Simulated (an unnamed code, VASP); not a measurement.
# Cross-check of SiTe2 between VASP and the unnamed code, part 2 of 2

Wanted: the spread between two codes on one cell, functional and k mesh. The cell is taken from a series of runs on this material, whose earlier steps may have relaxed, scaled, displaced or heated it; both programs get it as it stands.

VASP 6.6.1 and the unnamed code.

So far: Starting point; the unnamed code: zone-centre phonons, PBEsol.

## Step 3: VASP: zone-centre phonons, PBEsol

Level of this step: PBEsol; plane waves and PAW (Si, Te) (VASP).

The same cell, functional, mesh and smearing now go to VASP, with its own data sets.

Lines of VASP's logs that name or quote its potential files are left out.

File INCAR:

```
SYSTEM = SiTe2
PREC = Accurate
ENCUT = 500
EDIFF = 1E-08
NELM = 120
ISMEAR = 1
SIGMA = 0.2
LREAL = .FALSE.
ALGO = Normal
GGA = PS
NBANDS = 14
LORBIT = 11
LWAVE = .FALSE.
LCHARG = .FALSE.
ISIF = 2
LDIPOL = .TRUE.
IDIPOL = 3
DIPOL = 0.5 0.5 0.329
LVHAR = .TRUE.
IBRION = 8
LASPH = .TRUE.
GGA_COMPAT = .FALSE.
NELMDL = -8
KPAR = 2
```

File POSCAR:

```
SiTe2
1.0
    3.7396058904      0.0000000000      0.0000000000
   -1.8698029452      3.1738218272      0.0000000000
    0.0000000000      0.0000000000     30.4240000000
Si Te
1 2
Direct
    0.0000000000      0.0000000000      0.3286878780
    0.3356285668      0.6712571336      0.3820984895
    0.6643714332      0.3287428664      0.2752772665
```

File KPOINTS:

```
Automatic mesh
0
Gamma
15 15 1
0 0 0
```

The projector-augmented-wave data sets are Si and Te (PBE family, release 64).

Launch:

```
mpirun -np 2 vasp_std
```

Numbers of over 12 decimals in the logs are rounded to 6 here.

Log:

```text
[banner, memory and clock lines left out]
running    2 mpi-ranks, on    1 nodes
 distrk:  each k-point on    1 cores,    2 groups
 distr:  one band on    1 cores,    1 groups

 POSCAR found type information on POSCAR SiTe
 POSCAR found :  2 types and       3 ions
|                                                                             |
|               ----> ADVICE to this user running VASP <----                  |
|                                                                             |
|     You enforced a specific xc type in the INCAR file but a different       |
|     [... a line on the potential file left out ...]
|     I HOPE YOU KNOW WHAT YOU ARE DOING!                                     |
|                                                                             |

 LDA part: xc-table for (Slater+PW92), standard interpolation
 POSCAR, INCAR and KPOINTS ok, starting setup
 FFT: planning ... GRIDC
 FFT: planning ... GRID_SOFT
 FFT: planning ... GRID
 WAVECAR not read
 entering main loop
       N       E                     dE             d eps       ncg     rms          rms(c)
DAV:   1     0.105608578904E+03    0.10561E+03   -0.42710E+03  1792   0.733E+02
DAV:   2    -0.239620316406E+01   -0.10800E+03   -0.10053E+03  3092   0.125E+02
DAV:   3    -0.124785393624E+02   -0.10082E+02   -0.99329E+01  2440   0.483E+01
DAV:   4    -0.127783228239E+02   -0.29978E+00   -0.29886E+00  2426   0.104E+01
DAV:   5    -0.127900691737E+02   -0.11746E-01   -0.11745E-01  2996   0.218E+00
DAV:   6    -0.127901841123E+02   -0.11494E-03   -0.11494E-03  2644   0.188E-01
DAV:   7    -0.127901889126E+02   -0.48003E-05   -0.48005E-05  2962   0.342E-02
DAV:   8    -0.127901890209E+02   -0.10839E-06   -0.10801E-06  2692   0.384E-03    0.996E+00
DAV:   9    -0.126847873182E+02    0.10540E+00   -0.95357E-02  2362   0.209E+00    0.541E+00
DAV:  10    -0.126526627572E+02    0.32125E-01   -0.71948E-02  2428   0.153E+00    0.537E-01
DAV:  11    -0.126520528593E+02    0.60990E-03   -0.82860E-03  2374   0.576E-01    0.317E-01
DAV:  12    -0.126519174957E+02    0.13536E-03   -0.89509E-04  2844   0.176E-01    0.164E-01
DAV:  13    -0.126515815628E+02    0.33593E-03   -0.61630E-04  2368   0.135E-01    0.134E-01
DAV:  14    -0.126517127309E+02   -0.13117E-03   -0.68928E-05  2254   0.548E-02    0.313E-02
[...]
DAV:  22    -0.126521416489E+02   -0.43502E-05   -0.12294E-07  2284   0.104E-03    0.578E-04
DAV:  23    -0.126521440370E+02   -0.23880E-05   -0.31818E-08  2328   0.549E-04    0.377E-04
DAV:  24    -0.126521454516E+02   -0.14147E-05   -0.19500E-08  2098   0.391E-04    0.357E-04
DAV:  25    -0.126521458873E+02   -0.43563E-06   -0.12511E-09  1904   0.183E-04    0.115E-04
DAV:  26    -0.126521461569E+02   -0.26964E-06   -0.16309E-09  1656   0.149E-04    0.104E-04
DAV:  27    -0.126521461873E+02   -0.30414E-07    0.46682E-10  1928   0.560E-05    0.705E-05
DAV:  28    -0.126521462136E+02   -0.26334E-07    0.56884E-10  1514   0.423E-05    0.301E-05
DAV:  29    -0.126521462164E+02   -0.27826E-08    0.67808E-10  1904   0.181E-05
   1 F= -.12652146E+02 E0= -.12651839E+02  d E =-.922377E-03
 Linear response reoptimize wavefunctions to high precision
DAV:   1    -0.126521462182E+02   -0.17451E-08    0.68968E-10  1478   0.126E-05
DAV:   2    -0.126521462181E+02    0.24102E-10    0.69625E-10  1964   0.608E-06
 Linear response DOF=           6
 Linear response progress:
  Degree of freedom:   1/  6
       N       E                     dE             d eps       ncg     rms          rms(c)
RMM:   1    -0.190268118225E-01   -0.19027E-01    0.12304E-02  4383   0.845E-01
RMM:   2    -0.165473522602E-01    0.24795E-02   -0.14156E-03  2889   0.213E-01    0.994E-02
RMM:   3    -0.165838769805E-01   -0.36525E-04   -0.73516E-05  2886   0.526E-02    0.560E-02
RMM:   4    -0.166644729468E-01   -0.80596E-04   -0.31920E-05  2921   0.291E-02    0.535E-03
RMM:   5    -0.166538053914E-01    0.10668E-04   -0.14796E-06  3077   0.750E-03    0.230E-03
RMM:   6    -0.166453890076E-01    0.84164E-05   -0.19547E-07  3158   0.229E-03    0.888E-04
RMM:   7    -0.166461425440E-01   -0.75354E-06   -0.15213E-08  3086   0.790E-04    0.270E-04
RMM:   8    -0.166467465484E-01   -0.60400E-06   -0.25900E-09  3250   0.220E-04    0.592E-05
RMM:   9    -0.166468134568E-01   -0.66908E-07   -0.25855E-09  3051   0.113E-04    0.416E-05
RMM:  10    -0.166468270373E-01   -0.13581E-07   -0.43991E-09  3383   0.338E-05    0.516E-06
RMM:  11    -0.166468308574E-01   -0.38201E-08   -0.53839E-10  3197   0.157E-05    0.279E-06
 first order change of Fermi-energy   0.31194E-03
 force on displaced ion       1 direction 1 :  -4.193   0.000   0.000
 Linear response progress:
  Degree of freedom:   2/  6
       N       E                     dE             d eps       ncg     rms          rms(c)
RMM:   1    -0.187330222965E-01   -0.18733E-01    0.11752E-02  4413   0.838E-01
RMM:   2    -0.164015263764E-01    0.23315E-02   -0.13749E-03  2887   0.210E-01    0.977E-02
RMM:   3    -0.164330560465E-01   -0.31530E-04   -0.78073E-05  2950   0.529E-02    0.547E-02
RMM:   4    -0.165097193870E-01   -0.76663E-04   -0.35284E-05  3077   0.295E-02    0.947E-03
RMM:   5    -0.165058902039E-01    0.38292E-05   -0.36484E-06  3101   0.888E-03    0.325E-03
RMM:   6    -0.164934279241E-01    0.12462E-04   -0.59650E-07  3144   0.385E-03    0.104E-03
[...]
RMM:   7    -0.286187751419E-01   -0.43438E-04   -0.31915E-06  3280   0.837E-03    0.266E-03
RMM:   8    -0.286211145882E-01   -0.23394E-05   -0.11697E-07  3292   0.175E-03    0.126E-03
RMM:   9    -0.286399036010E-01   -0.18789E-04   -0.14003E-06  3267   0.403E-03    0.407E-04
RMM:  10    -0.286433417219E-01   -0.34381E-05   -0.90293E-08  3316   0.964E-04    0.306E-04
RMM:  11    -0.286467567724E-01   -0.34151E-05   -0.26122E-07  3270   0.129E-03    0.259E-04
RMM:  12    -0.286476723505E-01   -0.91558E-06   -0.13992E-07  3498   0.708E-04    0.962E-05
RMM:  13    -0.286476310503E-01    0.41300E-07   -0.17574E-07  3453   0.516E-04    0.827E-05
RMM:  14    -0.286471866188E-01    0.44443E-06   -0.29840E-07  3560   0.325E-04    0.583E-05
RMM:  15    -0.286465491888E-01    0.63743E-06   -0.18209E-07  3498   0.234E-04    0.181E-05
RMM:  16    -0.286461456982E-01    0.40349E-06   -0.16079E-07  3503   0.830E-05    0.879E-06
RMM:  17    -0.286459500683E-01    0.19563E-06   -0.27882E-08  3457   0.352E-05    0.590E-06
RMM:  18    -0.286458615432E-01    0.88525E-07   -0.19762E-08  3230   0.225E-05    0.238E-06
RMM:  19    -0.286458575581E-01    0.39851E-08   -0.94932E-09  3036   0.103E-05    0.159E-06
 first order change of Fermi-energy   0.26781E-01
 force on displaced ion       1 direction 3 :  -0.000   0.335  -4.844
 Linear response progress:
  Degree of freedom:   4/  6
       N       E                     dE             d eps       ncg     rms          rms(c)
RMM:   1    -0.408639822839E-01   -0.40864E-01    0.32066E-02  7626   0.105E+00
RMM:   2    -0.402864719162E-01    0.57751E-03   -0.20676E-03  5188   0.281E-01    0.711E-02
RMM:   3    -0.403521556059E-01   -0.65684E-04   -0.12716E-04  5149   0.679E-02    0.512E-02
RMM:   4    -0.404270376299E-01   -0.74882E-04   -0.20722E-05  5301   0.273E-02    0.137E-02
RMM:   5    -0.404519370625E-01   -0.24899E-04   -0.16996E-06  5521   0.863E-03    0.340E-03
RMM:   6    -0.404472451415E-01    0.46919E-05   -0.20810E-07  5496   0.257E-03    0.544E-04
RMM:   7    -0.404461397359E-01    0.11054E-05   -0.14508E-08  5803   0.743E-04    0.233E-04
RMM:   8    -0.404466079268E-01   -0.46819E-06   -0.41974E-09  5713   0.302E-04    0.805E-05
RMM:   9    -0.404467859851E-01   -0.17806E-06    0.55197E-09  5799   0.121E-04    0.263E-05
RMM:  10    -0.404467441655E-01    0.41820E-07    0.20202E-08  5881   0.517E-05    0.862E-06
RMM:  11    -0.404467582657E-01   -0.14100E-07   -0.52688E-09  5853   0.221E-05    0.520E-06
RMM:  12    -0.404467673840E-01   -0.91183E-08    0.13756E-09  6057   0.112E-05    0.155E-06
 first order change of Fermi-energy  -0.17820E-03
 force on displaced ion       2 direction 1 :  -2.742   0.009  -0.000
 Linear response progress:
  Degree of freedom:   5/  6
       N       E                     dE             d eps       ncg     rms          rms(c)
RMM:   1    -0.403846644023E-01   -0.40385E-01    0.30686E-02  4332   0.104E+00
RMM:   2    -0.398484748056E-01    0.53619E-03   -0.19880E-03  2922   0.276E-01    0.698E-02
RMM:   3    -0.399088283341E-01   -0.60354E-04   -0.12350E-04  2904   0.671E-02    0.502E-02
RMM:   4    -0.399756678335E-01   -0.66839E-04   -0.19472E-05  3056   0.267E-02    0.149E-02
RMM:   5    -0.400030682670E-01   -0.27400E-04   -0.29438E-06  3155   0.952E-03    0.393E-03
RMM:   7    -0.399971494972E-01    0.31240E-05   -0.75009E-08  3147   0.143E-03    0.344E-04
RMM:   8    -0.399969860836E-01    0.16341E-06   -0.89203E-09  3299   0.418E-04    0.170E-04
RMM:   9    -0.399971674861E-01   -0.18140E-06   -0.44973E-09  3274   0.164E-04    0.336E-05
RMM:  10    -0.399971778816E-01   -0.10396E-07    0.18590E-09  3310   0.618E-05    0.123E-05
RMM:  11    -0.399971613588E-01    0.16523E-07    0.32119E-09  3284   0.377E-05    0.809E-06
RMM:  12    -0.399971893780E-01   -0.28019E-07   -0.10316E-08  3378   0.350E-05    0.424E-06
RMM:  13    -0.399971851609E-01    0.42171E-08    0.99527E-10  3450   0.269E-05    0.253E-06
 first order change of Fermi-energy  -0.19161E-02
 force on displaced ion       2 direction 2 :   0.000  -2.769   0.099
 Linear response progress:
  Degree of freedom:   6/  6
       N       E                     dE             d eps       ncg     rms          rms(c)
RMM:   1    -0.895583519935E-01   -0.89558E-01    0.12322E-01  5154   0.146E+00
RMM:   2    -0.788804082335E-01    0.10678E-01   -0.68731E-03  3213   0.526E-01    0.213E-01
RMM:   3    -0.761476553366E-01    0.27328E-02   -0.80748E-03  3599   0.284E-01    0.179E-01
[... 17 lines left out ...]
RMM:  21    -0.742679621706E-01   -0.53889E-07   -0.22343E-08  3217   0.155E-05    0.151E-06
RMM:  22    -0.742680032747E-01   -0.41104E-07   -0.33699E-08  2948   0.103E-05    0.114E-06
RMM:  23    -0.742680943378E-01   -0.91063E-07   -0.25488E-08  3119   0.109E-05    0.103E-06
RMM:  24    -0.742680995120E-01   -0.51743E-08   -0.27345E-08  2472   0.898E-06    0.749E-07
 first order change of Fermi-energy   0.96412E+00
 force on displaced ion       2 direction 3 :  -0.000   0.118 -10.384
 Linear response finished
```

Hardware: 2 MPI ranks of AMD EPYC 7R43 (Zen 3), shared host.

Parts of OUTCAR (step 3):

```text
ion  position               nearest neighbor table
   1  0.000  0.000  0.329-   3 2.68   2 2.68   3 2.69   3 2.69   2 2.69   2 2.69
   2  0.336  0.671  0.382-   1 2.68   1 2.69   1 2.69
   3  0.664  0.329  0.275-   1 2.68   1 2.69   1 2.69

  LATTYP: Found a base centered orthorhombic cell.
 ALAT       =     3.7396058904
 B/A-ratio  =     1.6974097914
 C/A-ratio  =     8.1356166643

 Subroutine GETGRP returns: Found  4 space group operations
 (whereof  2 operations were pure point group operations)

The static configuration has the point symmetry C_1h.
 The point group associated with its full space group is C_2h.

 Found     64 irreducible k-points:

   k-points           NKPTS =     64   k-points in BZ     NKDIM =     64   number of bands    NBANDS=     14

   dimension x,y,z NGX =    28 NGY =   28 NGZ =  224
   dimension x,y,z NGXF=    56 NGYF=   56 NGZF=  448

   ENCUT  =  500.0 eV  36.75 Ry    6.06 a.u.   6.82  6.72 55.47*2*pi/ulx,y,z

   NELECT =      16.0000    total number of electrons

 k-points in reciprocal lattice and weights: Automatic mesh
   0.00000000  0.00000000  0.00000000       0.004
   0.06666667  0.00000000  0.00000000       0.018
   0.13333333 -0.00000000  0.00000000       0.018
   0.20000000 -0.00000000  0.00000000       0.018
   0.26666667 -0.00000000  0.00000000       0.018
   0.33333333 -0.00000000  0.00000000       0.018
   0.40000000 -0.00000000  0.00000000       0.018
   0.46666667 -0.00000000  0.00000000       0.018
   0.00000000  0.06666667  0.00000000       0.009
[...]
0.00000000  0.46666667  0.00000000       0.009
   0.06666667  0.46666667  0.00000000       0.009

 dipolmoment           0.000000      0.000000      0.000000 electrons x Angstroem

 average (electrostatic) potential at core
       1 -92.0592       2 -96.3471       3 -96.3471

  Total        0.7260368      0.9814406      0.1167261      0.0000000      0.0034436      0.0000000
  in kB        3.2213990      4.3546166      0.5179093      0.0000000      0.0152790      0.0000000
  external PRESSURE =       2.6979750 kB  Pullay stress =       0.0000000 kB

  energy-cutoff  :      500.00
  volume of cell :      361.10
      direct lattice vectors                 reciprocal lattice vectors
     3.739605890  0.000000000  0.000000000     0.267407858  0.157538774  0.000000000
    -1.869802945  3.173821827  0.000000000     0.000000000  0.315077548  0.000000000
     0.000000000  0.000000000 30.424000000     0.000000000  0.000000000  0.032868788

 POSITION                                       TOTAL-FORCE (eV/Angst)
 -----------------------------------------------------------------------------------
      0.00000      0.00000     10.00000         0.000000      0.000000      0.000000
     -0.00000      2.13045     11.62496        -0.000000      0.001269      0.037042
      1.86980      1.04337      8.37504         0.000000     -0.001269     -0.037042
 -----------------------------------------------------------------------------------
    total drift:                                0.000000     -0.000000      0.000006

 Eigenvectors and eigenvalues of the dynamical matrix
 ----------------------------------------------------

   1 f  =    8.349690 THz    52.462649 2PiTHz  278.515678 cm-1    34.531528 meV
             X         Y         Z           dx          dy          dz
      0.000000  0.000000 10.000000     0.000000   -0.104142    0.799615
     -0.000000  2.130451 11.624964    -0.000000    0.023936   -0.417507
      1.869803  1.043371  8.375036    -0.000000    0.023936   -0.417507

   2 f  =    6.434774 THz    40.430876 2PiTHz  214.640948 cm-1    26.612074 meV
             X         Y         Z           dx          dy          dz
      0.000000  0.000000 10.000000     0.000000   -0.943247   -0.075967
     -0.000000  2.130451 11.624964    -0.000000    0.221228    0.057577
      1.869803  1.043371  8.375036    -0.000000    0.221228    0.057577

   3 f  =    6.363886 THz    39.985477 2PiTHz  212.276398 cm-1    26.318907 meV
             X         Y         Z           dx          dy          dz
      0.000000  0.000000 10.000000     0.949139    0.000000   -0.000000
     -0.000000  2.130451 11.624964    -0.222638    0.000000   -0.000000
      1.869803  1.043371  8.375036    -0.222638    0.000000    0.000000

   4 f  =    4.475626 THz    28.121187 2PiTHz  149.290812 cm-1    18.509693 meV
             X         Y         Z           dx          dy          dz
      0.000000  0.000000 10.000000     0.000000    0.000000   -0.000000
     -0.000000  2.130451 11.624964    -0.000000   -0.005373    0.707086
      1.869803  1.043371  8.375036     0.000000    0.005373   -0.707086

   5 f  =    2.547599 THz    16.007036 2PiTHz   84.978754 cm-1    10.536018 meV
             X         Y         Z           dx          dy          dz
      0.000000  0.000000 10.000000     0.000000   -0.000000   -0.000000
     -0.000000  2.130451 11.624964     0.707107    0.000000   -0.000000
      1.869803  1.043371  8.375036    -0.707107   -0.000000   -0.000000

   6 f  =    2.544598 THz    15.988179 2PiTHz   84.878643 cm-1    10.523606 meV
             X         Y         Z           dx          dy          dz
      0.000000  0.000000 10.000000    -0.000000   -0.000000   -0.000000
     -0.000000  2.130451 11.624964     0.000000   -0.707086   -0.005373
      1.869803  1.043371  8.375036    -0.000000    0.707086    0.005373

   7 f/i=    0.000057 THz     0.000358 2PiTHz    0.001903 cm-1     0.000236 meV
             X         Y         Z           dx          dy          dz
      0.000000  0.000000 10.000000     0.314857   -0.000000    0.000000
     -0.000000  2.130451 11.624964     0.671143   -0.000000    0.000000
      1.869803  1.043371  8.375036     0.671143   -0.000000    0.000000

   8 f/i=    0.001024 THz     0.006432 2PiTHz    0.034149 cm-1     0.004234 meV
             X         Y         Z           dx          dy          dz
      0.000000  0.000000 10.000000     0.000000    0.314715   -0.000657
     -0.000000  2.130451 11.624964     0.000000    0.671174   -0.001401
      1.869803  1.043371  8.375036     0.000000    0.671174   -0.001401

   9 f/i=    2.737594 THz    17.200808 2PiTHz   91.316293 cm-1    11.321772 meV
             X         Y         Z           dx          dy          dz
      0.000000  0.000000 10.000000     0.000000   -0.019850   -0.595688
     -0.000000  2.130451 11.624964     0.000000    0.003177   -0.567777
      1.869803  1.043371  8.375036     0.000000    0.003177   -0.567777

 ELASTIC MODULI CONTR FROM IONIC RELAXATION (kBar)
 Direction    XX          YY          ZZ          XY          YZ          ZX
 --------------------------------------------------------------------------------
 XX         -38.2453     -2.4067    -76.6764      0.0000     21.0739     -0.0000
 YY          -2.4067    -37.0651    -61.3843      0.0000    -25.4545     -0.0000
 ZZ         -76.6764    -61.3843   -240.3854      0.0000      1.2169     -0.0000
 XY           0.0000      0.0000      0.0000     -0.3012      0.0000      5.2316
 YZ          21.0739    -25.4545      1.2169      0.0000    -31.0414     -0.0000
 ZX          -0.0000     -0.0000     -0.0000      5.2316     -0.0000    -90.8803
 --------------------------------------------------------------------------------

 vacuum level on the upper side and lower side of the slab         2.524         2.524
```

Energies printed during the response cycles are not total energies of the cell. The PAW data sets were made with PBE, which is usual practice but a small mismatch for other functionals.

## Step 4: Side by side

Known differences besides the potentials themselves: the unnamed code cuts the interaction across the vacuum, VASP repeats the sheet with a dipole correction (LDIPOL); the data sets hold 36 valence electrons in the unnamed code (on its PAW soft_1 files) and 16 in VASP; the cutoff is 420 eV in the unnamed code and 500 eV in VASP; the unnamed code makes its cores anew for this functional, VASP keeps those of its PBE data sets. Total energies have different zeros and are not compared.

The two programs side by side:

```csv
quantity,unnamed code,VASP,difference
frequency 1 of the sorted lists (cm⁻¹),0.0,-91.3,+91.3
```

That frequency is where the two lists differ most. Here are all the zone-centre modes by rising frequency (cm⁻¹; imaginary ones negative). Three are rigid translations and should lie at zero:

```csv
program,modes
unnamed code,"0.0, 0.0, 0.0, 84.0, 84.0, 148.3, 208.9, 211.6, 304.7"
VASP,"-91.3, 0.0, 0.0, 84.9, 85.0, 149.3, 212.3, 214.6, 278.5"
```

Not compared: the zone-centre modes one by one (VASP has an acoustic mode far from zero). Where the cell holds vacuum, a pressure given here is an average over it and none of the material.

## Step 5: Outcome

| Quantity | Value |
| --- | --- |
| difference in frequency 1 of the sorted lists (zone-centre phonons, PBEsol) | 91 cm⁻¹ |

The difference in frequency 1 of the sorted lists is 91 cm⁻¹ (zone-centre phonons, PBEsol). The data sets hold unlike numbers of valence electrons (36 in the unnamed code and 16 in VASP), so part of the differences may come from the potentials. What causes the difference of the zone-centre phonons, PBEsol pair stays open here. How closely two codes agree says nothing of how well the functional describes the real material.

## Correction: the dipole correction in a response run

The input of VASP's phonon run in step 3 combines linear response (IBRION = 8) with the dipole correction (LDIPOL). VASP doesn't warn of that, but in this version the combination can spoil the modes that move atoms along the normal. The modes show it: a free slab can be moved in any direction at no cost, so three of them must be zero, yet only two lie within 10 cm⁻¹ of zero.

The rerun leaves the dipole correction out. Changes to INCAR:

```diff
-LDIPOL = .TRUE.
-IDIPOL = 3
-DIPOL = 0.5 0.5 0.329
-LVHAR = .TRUE.
-KPAR = 2
+KPAR = 8
```

KPAR shares the k points among the ranks. The runs side by side:

| run | LDIPOL |
| --- | --- |
| first run | on |
| rerun | off |
| finite displacements | on |

The modes in cm⁻¹, with imaginary ones negative and each column sorted, so that a row need not be the same vibration throughout:

| no. | first run | rerun | finite displacements | unnamed code, unchanged |
| --- | --- | --- | --- | --- |
| 1 | -91.3 | -0.2 | -0.1 | 0.0 |
| 2 | 0.0 | 0.0 | 0.0 | 0.0 |
| 3 | 0.0 | 0.0 | 0.0 | 0.0 |
| 4 | 84.9 | 84.9 | 84.7 | 84.0 |
| 5 | 85.0 | 85.0 | 84.9 | 84.0 |
| 6 | 149.3 | 149.3 | 149.2 | 148.3 |
| 7 | 212.3 | 212.3 | 212.3 | 208.9 |
| 8 | 214.6 | 214.8 | 214.9 | 211.6 |
| 9 | 278.5 | 307.6 | 307.9 | 304.7 |

Finite displacements (IBRION = 6) are an independent check, and do work with the dipole correction. Row by row, the rerun and that check differ by at most 0.3 cm⁻¹. The first run was on 2 MPI ranks of AMD EPYC 7R43 (Zen 3), shared host. The new runs used another build of VASP 6.6.1, on 8 MPI ranks of AMD EPYC (Zen 4) in a virtual machine, shared host.

Row by row, the first run and the rerun differ most at no. 1 (-91.3 against -0.2 cm⁻¹) and no. 9 (278.5 against 307.6 cm⁻¹). Row by row, the rerun and the unnamed code differ by at most 3.4 cm⁻¹. These values supersede the first ones. Other numbers and conclusions above still rest on the first settings, and may be off too.

[Lines on the potential files, build, host, timing and source positions are cut from VASP's logs without a mark.]

[Logs are printed without paths, hosts, clocks, repeated set-up lines and the standing remarks that a program may print on its own settings, such as how far it seeks lower states.]

[Hosts, paths, dates, database ids (printed as entryN), source tags and the programs' standing remarks are cut or masked in the printed files.]

[VASP runs that did not converge can be left out without a line of their own.]
